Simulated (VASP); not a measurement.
# NaY (Pm-3m) in VASP: further runs, part 2 of 2

VASP 6.6.1. The steps go on from the part before.

## 4. Relaxation of cell and atoms, PBE

Input file INCAR:

```
SYSTEM = NaY
ALGO = Normal
EDIFF = 1E-6
EDIFFG = -0.04
ENCUT = 600
GGA = PE
IBRION = 2
ISIF = 3
ISMEAR = 0
LASPH = .True.
LCHARG = .False.
LREAL = .False.
LWAVE = .False.
NELM = 100
NSW = 90
PREC = Accurate
SIGMA = 0.1
```

Input file KPOINTS:

```
k-points
0
Gamma
  6 6 6
  0 0 0
```

Input file POSCAR:

```
NaY
1.0
    3.5243576500      0.0000000000      0.0000000000
    0.0000000000      3.5243576500      0.0000000000
    0.0000000000      0.0000000000      3.5243576500
Na Y
1 1
Direct
    0.0000000000      0.0000000000      0.0000000000
    0.5000000000      0.5000000000      0.5000000000
```

Potentials or basis: VASP PAW PBE potentials, release 64 (Na_pv, Y_sv).

Command:

```sh
> cat potpaw_PBE.64/Na_pv/POTCAR potpaw_PBE.64/Y_sv/POTCAR > POTCAR
> mpirun -np 1 vasp_std > vasp.out
```

OUTCAR:

```text
SYSTEM = NaY
   EDIFF = 1E-6
   EDIFFG = -0.04
   ENCUT = 600
   GGA = PE
   IBRION = 2
   ISIF = 3
   ISMEAR = 0
   LASPH = .True.
   LREAL = .False.
   NELM = 100
   NSW = 90
   PREC = Accurate

 ion  position               nearest neighbor table
   1  0.000  0.000  0.000-   2 3.05   2 3.05   2 3.05   2 3.05   2 3.05   2 3.05   2 3.05   2 3.05

   2  0.500  0.500  0.500-   1 3.05   1 3.05   1 3.05   1 3.05   1 3.05   1 3.05   1 3.05   1 3.05

  LATTYP: Found a simple cubic cell.
 ALAT       =     3.5243576500

  Lattice vectors:

 A1 = (   3.5243576500,   0.0000000000,   0.0000000000)
 A2 = (   0.0000000000,   3.5243576500,   0.0000000000)
 A3 = (   0.0000000000,   0.0000000000,   3.5243576500)

Analysis of symmetry for initial positions (statically):
=====================================================================
 Subroutine PRICEL returns:
 Original cell was already a primitive cell.

 Routine SETGRP: Setting up the symmetry group for a
 simple cubic supercell.

 Subroutine GETGRP returns: Found 48 space group operations
 (whereof 48 operations were pure point group operations)
 out of a pool of 48 trial point group operations.

The static configuration has the point symmetry O_h .

Analysis of symmetry for dynamics (positions and initial velocities):
=====================================================================
 Subroutine PRICEL returns:
 Original cell was already a primitive cell.

[... 147 lines left out ...]
  ext. energy  EPLUGINS =         0.00000000
  ---------------------------------------------------
  free energy    TOTEN  =        -5.99713603 eV

  energy without entropy =       -5.98060054  energy(sigma->0) =       -5.98886828

 E-fermi :   3.6992     XC(G=0):  -9.7758

 val. band max:        3.6487830063   @ k =   0.1667   0.1667   0.0000
 cond. band min:       3.7068757153   @ k =   0.3333   0.1667   0.1667
 fundamental gap:      0.0580927090
 Fermi energy:         3.6991693062

 k-point     1 :       0.0000    0.0000    0.0000
  band No.  band energies     occupation
      1     -38.8094      2.00000
      2     -19.9831      2.00000
      3     -19.9831      2.00000
      4     -19.9831      2.00000
      5     -18.6450      2.00000
      6     -18.6450      2.00000
      7     -18.6450      2.00000
      8      -1.1204      2.00000
      9       3.1717      2.00000
     10       3.1717      2.00000
     11       7.9853      0.00000
     12       7.9853      0.00000
     13       7.9853      0.00000
[... 409 lines left out ...]
--------------------------------------- Ionic step        4  -------------------------------------------

 number of electron      17.9999992 magnetization

 Free energy of the ion-electron system (eV)
  ---------------------------------------------------
  ext. energy  EPLUGINS =         0.00000000
  ---------------------------------------------------
  free energy    TOTEN  =        -6.89184003 eV

  energy without entropy =       -6.87598639  energy(sigma->0) =       -6.88391321

 E-fermi :   1.8721     XC(G=0):  -8.3285

 val. band max:        1.8644220278   @ k =   0.5000   0.3333   0.3333
 cond. band min:       1.8845268533   @ k =   0.1667   0.1667   0.0000
 fundamental gap:      0.0201048255
 Fermi energy:         1.8721210340

 k-point     1 :       0.0000    0.0000    0.0000
  band No.  band energies     occupation
      1     -41.7240      2.00000
      2     -21.7922      2.00000
      3     -21.7922      2.00000
      4     -21.7922      2.00000
      5     -21.5912      2.00000
      6     -21.5912      2.00000
      7     -21.5912      2.00000
      8      -2.3374      2.00000
      9       1.7048      1.98203
     10       1.7048      1.98203
     11       4.6780      0.00000
     12       4.6780      0.00000
     13       4.6780      0.00000
[... 331 lines left out ...]
  FREE ENERGIE OF THE ION-ELECTRON SYSTEM (eV)
  ---------------------------------------------------
  free  energy   TOTEN  =        -6.8918400288 eV

  energy  without entropy=       -6.8759863911  energy(sigma->0) =       -6.88391321

 reached required accuracy - stopping structural energy minimisation
```

Run time: 64 s. Hardware: 1 thread of Intel Xeon Platinum 8375C at 2.90GHz (Ice Lake), shared host; peak memory 0.17 GiB.

What came out:

| Quantity | Value |
| --- | --- |
| Free energy | -6.8918 eV |
| Relaxed volume | 32.25 Å³/atom |
| Relaxed cell | a = 4.010 Å, b = 4.010 Å, c = 4.010 Å, α = 90.00°, β = 90.00°, γ = 90.00° |
| Space group after relaxing (to 0.05 Å) | Pm-3m (No. 221) |
| Energy gained by relaxing | 447.4 meV/atom |
| Ionic steps | 4 |
| Pressure after relaxing | 0.0 GPa |
| Band gap on the k mesh | zero (band 9 reaches 2.00 eV, above the bottom of band 10 at 1.51 eV) |

The path:
| step | energy change (eV) | largest force (eV/Å) | pressure (GPa) | volume (Å³) |
| --- | --- | --- | --- | --- |
| 1 | 0.0000 | 0.0000 | 18.50 | 43.78 |
| 2 | -0.8861 | 0.0000 | 1.09 | 61.82 |
| 3 | -0.8937 | 0.0000 | -0.34 | 65.40 |
| 4 | -0.8947 | 0.0000 | 0.02 | 64.50 |

Final structure:
```
Na Y
1.0
     4.01044    0.00000    0.00000
     0.00000    4.01044    0.00000
     0.00000    0.00000    4.01044
Na Y
1 1
Direct
  0.00000 0.00000 0.00000
  0.50000 0.50000 0.50000
```

Levels at points of the mesh, in eV from the Fermi level:
```
           k point  band 5  band 6  band 7  band 8  band 9  band 10  band 11  band 12  band 13
(0.00, 0.00, 0.00)  -23.46  -23.46  -23.46   -4.21   -0.17    -0.17     2.81     2.81     2.81
(0.50, 0.00, 0.00)  -23.58  -23.48  -23.48   -2.23   -1.22     0.34     1.58     1.58     2.96
(0.50, 0.50, 0.00)  -23.51  -23.51  -23.47   -1.09   -0.47     0.77     0.77     1.80     1.80
(0.50, 0.50, 0.50)  -23.56  -23.56  -23.56   -0.36   -0.36    -0.36     2.97     2.97     2.97
```

Caveat: the volume moved by over 15 % at a fixed basis, so the end points are rough.

## 5. Single point, PBE

This run uses another cell than the first one, of 32.29 Å³/atom, 1.475 times its volume.

Input file INCAR:

```
PREC = Accurate
ENCUT = 520
EDIFF = 1E-7
ISMEAR = 0
SIGMA = 0.1
LREAL = False
LASPH = True
NELM = 100
ALGO = Normal
ISIF = 2
LWAVE = False
LCHARG = False
GGA = PE
NBANDS = 16
```

Input file KPOINTS:

```
Automatic mesh
0
Gamma
  14 14 14
```

Input file POSCAR:

```
NaY
1.0
    4.0118792385      0.0000000000      0.0000000000
    0.0000000000      4.0118792385      0.0000000000
    0.0000000000      0.0000000000      4.0118792385
Na Y
1 1
Direct
    0.0000000000      0.0000000000      0.0000000000
    0.5000000000      0.5000000000      0.5000000000
```

Command:

```sh
> cat potpaw_PBE.64/Na_pv/POTCAR potpaw_PBE.64/Y_sv/POTCAR > POTCAR
> mpirun -np 1 vasp_std > vasp.out
```

Wall time 2.1 min (1 thread of Intel Xeon Platinum 8375C at 2.90GHz (Ice Lake), shared host); peak memory 0.28 GiB.

Results (log left out):

```
Free energy            : -6.8991 eV
Pressure               : 0.0 GPa
Band gap on the k mesh : zero (band 9 reaches 2.17 eV, above the bottom of band 10 at 1.51 eV)
```

Levels at points of the mesh, in eV from the Fermi level:
```
           k point  band 7  band 8  band 9  band 10  band 11  band 12
(0.00, 0.00, 0.00)  -23.48   -4.22   -0.18    -0.18     2.79     2.79
(0.50, 0.00, 0.00)  -23.49   -2.24   -1.23     0.33     1.57     1.57
(0.50, 0.50, 0.00)  -23.48   -1.10   -0.48     0.76     0.76     1.79
(0.50, 0.50, 0.50)  -23.57   -0.37   -0.37    -0.37     2.96     2.96
```

## 6. Relaxation of cell and atoms, PBE

Input file INCAR:

```
SYSTEM = NaY
  PREC = Accurate
  ENCUT = 600
  EDIFF = 1E-7
  ISMEAR = 0
  SIGMA = 0.1
  LREAL = .False.
  LASPH = .True.
  NELM = 120
  ALGO = Normal
  ISIF = 3
  LWAVE = .False.
  LCHARG = .False.
  GGA = PE
  IBRION = 2
  NSW = 90
  EDIFFG = -0.04
  GGA_COMPAT = .False.
  NELMIN = 4
```

Input file KPOINTS:

```
Automatic mesh
0
Gamma
  6 6 6
  0 0 0
```

Input file POSCAR:

```
NaY
1.0
    3.5243576500      0.0000000000      0.0000000000
    0.0000000000      3.5243576500      0.0000000000
    0.0000000000      0.0000000000      3.5243576500
Na Y
1 1
Direct
    0.0000000000      0.0000000000      0.0000000000
    0.5000000000      0.5000000000      0.5000000000
```

Potentials or basis: VASP PAW PBE potentials, release 64 (Na_sv, Y_sv).

Command:

```sh
> cat potpaw_PBE.64/Na_sv/POTCAR potpaw_PBE.64/Y_sv/POTCAR > POTCAR
> mpirun -np 1 vasp_std > vasp.out
```

It took 29 s on 1 thread of Intel Xeon 6975P-C (Granite Rapids), shared host; peak memory 0.18 GiB.

The run converged, but its numbers aren't listed here, since they failed a check.

Caveat: the cutoff lies under the usual one of these potentials, which adds a basis-set error.

## 7. The runs side by side

```csv
task,cell,k mesh,cutoff (eV),gap on the mesh (eV),pressure (GPa)
single point,"a = 3.524 Å, 2 atoms",6 × 6 × 6,520,none,18.5
single point,"a = 3.992 Å, 2 atoms",6 × 6 × 6,520,none,0.4
relaxation of cell and atoms,"relaxed from a = 3.524 Å, 2 atoms",6 × 6 × 6,600,none,0.0
single point,"a = 4.012 Å, 2 atoms",14 × 14 × 14,520,none,0.0
```

Alike in all rows: level PBE; potentials or basis VASP PAW PBE potentials, release 64 (Na_pv, Y_sv); no spin polarisation; smearing gaussian 0.1 eV.

Caveats: the volume moved by over 15 % at a fixed basis, so the end points are rough (some runs).

Total energies depend on the potentials used, so only differences within one code and one set of settings carry meaning.

The «fundamental gap» in VASP's log is the distance between the sampled levels on either side of the Fermi energy, which even a metal has on a finite mesh.

A closer look at the VASP input:

There is a fault in the input of one of the VASP runs behind these results (NaY, PBE, 6×6×6 mesh, Na_sv Y_sv). ENCUT = 600 eV lies below the default cutoff (ENMAX) of the Na_sv potential. An incomplete basis shows most in the stress, where it acts as a false pressure (Pulay stress), and so also in a relaxed cell. The usual choice for stresses is about 1.3 times the largest ENMAX.

The run was repeated with this line in the INCAR, all else as before:

```
ENCUT = 840
```

|  | first run | second run |
| --- | --- | --- |
| relaxed volume per atom (Å³) | 24.03 | 30.82 |
| relaxed length of the first cell vector (Å) | 3.636 | 3.950 |

With the change the relaxed volume per atom grows by 6.79 Å³ (28 %). As far as this setting goes, the second run's values are the better ones. But the second run ends far from its input cell, whose plane waves it kept, so it should be relaxed again from there. The other settings and the input cell are as before, and weren't tested.

Both runs used VASP 6.6.1, the later one in a build with local bug fixes that don't change this comparison. The second took 39 s on one core of an Intel Xeon 6975P-C, on a shared host.
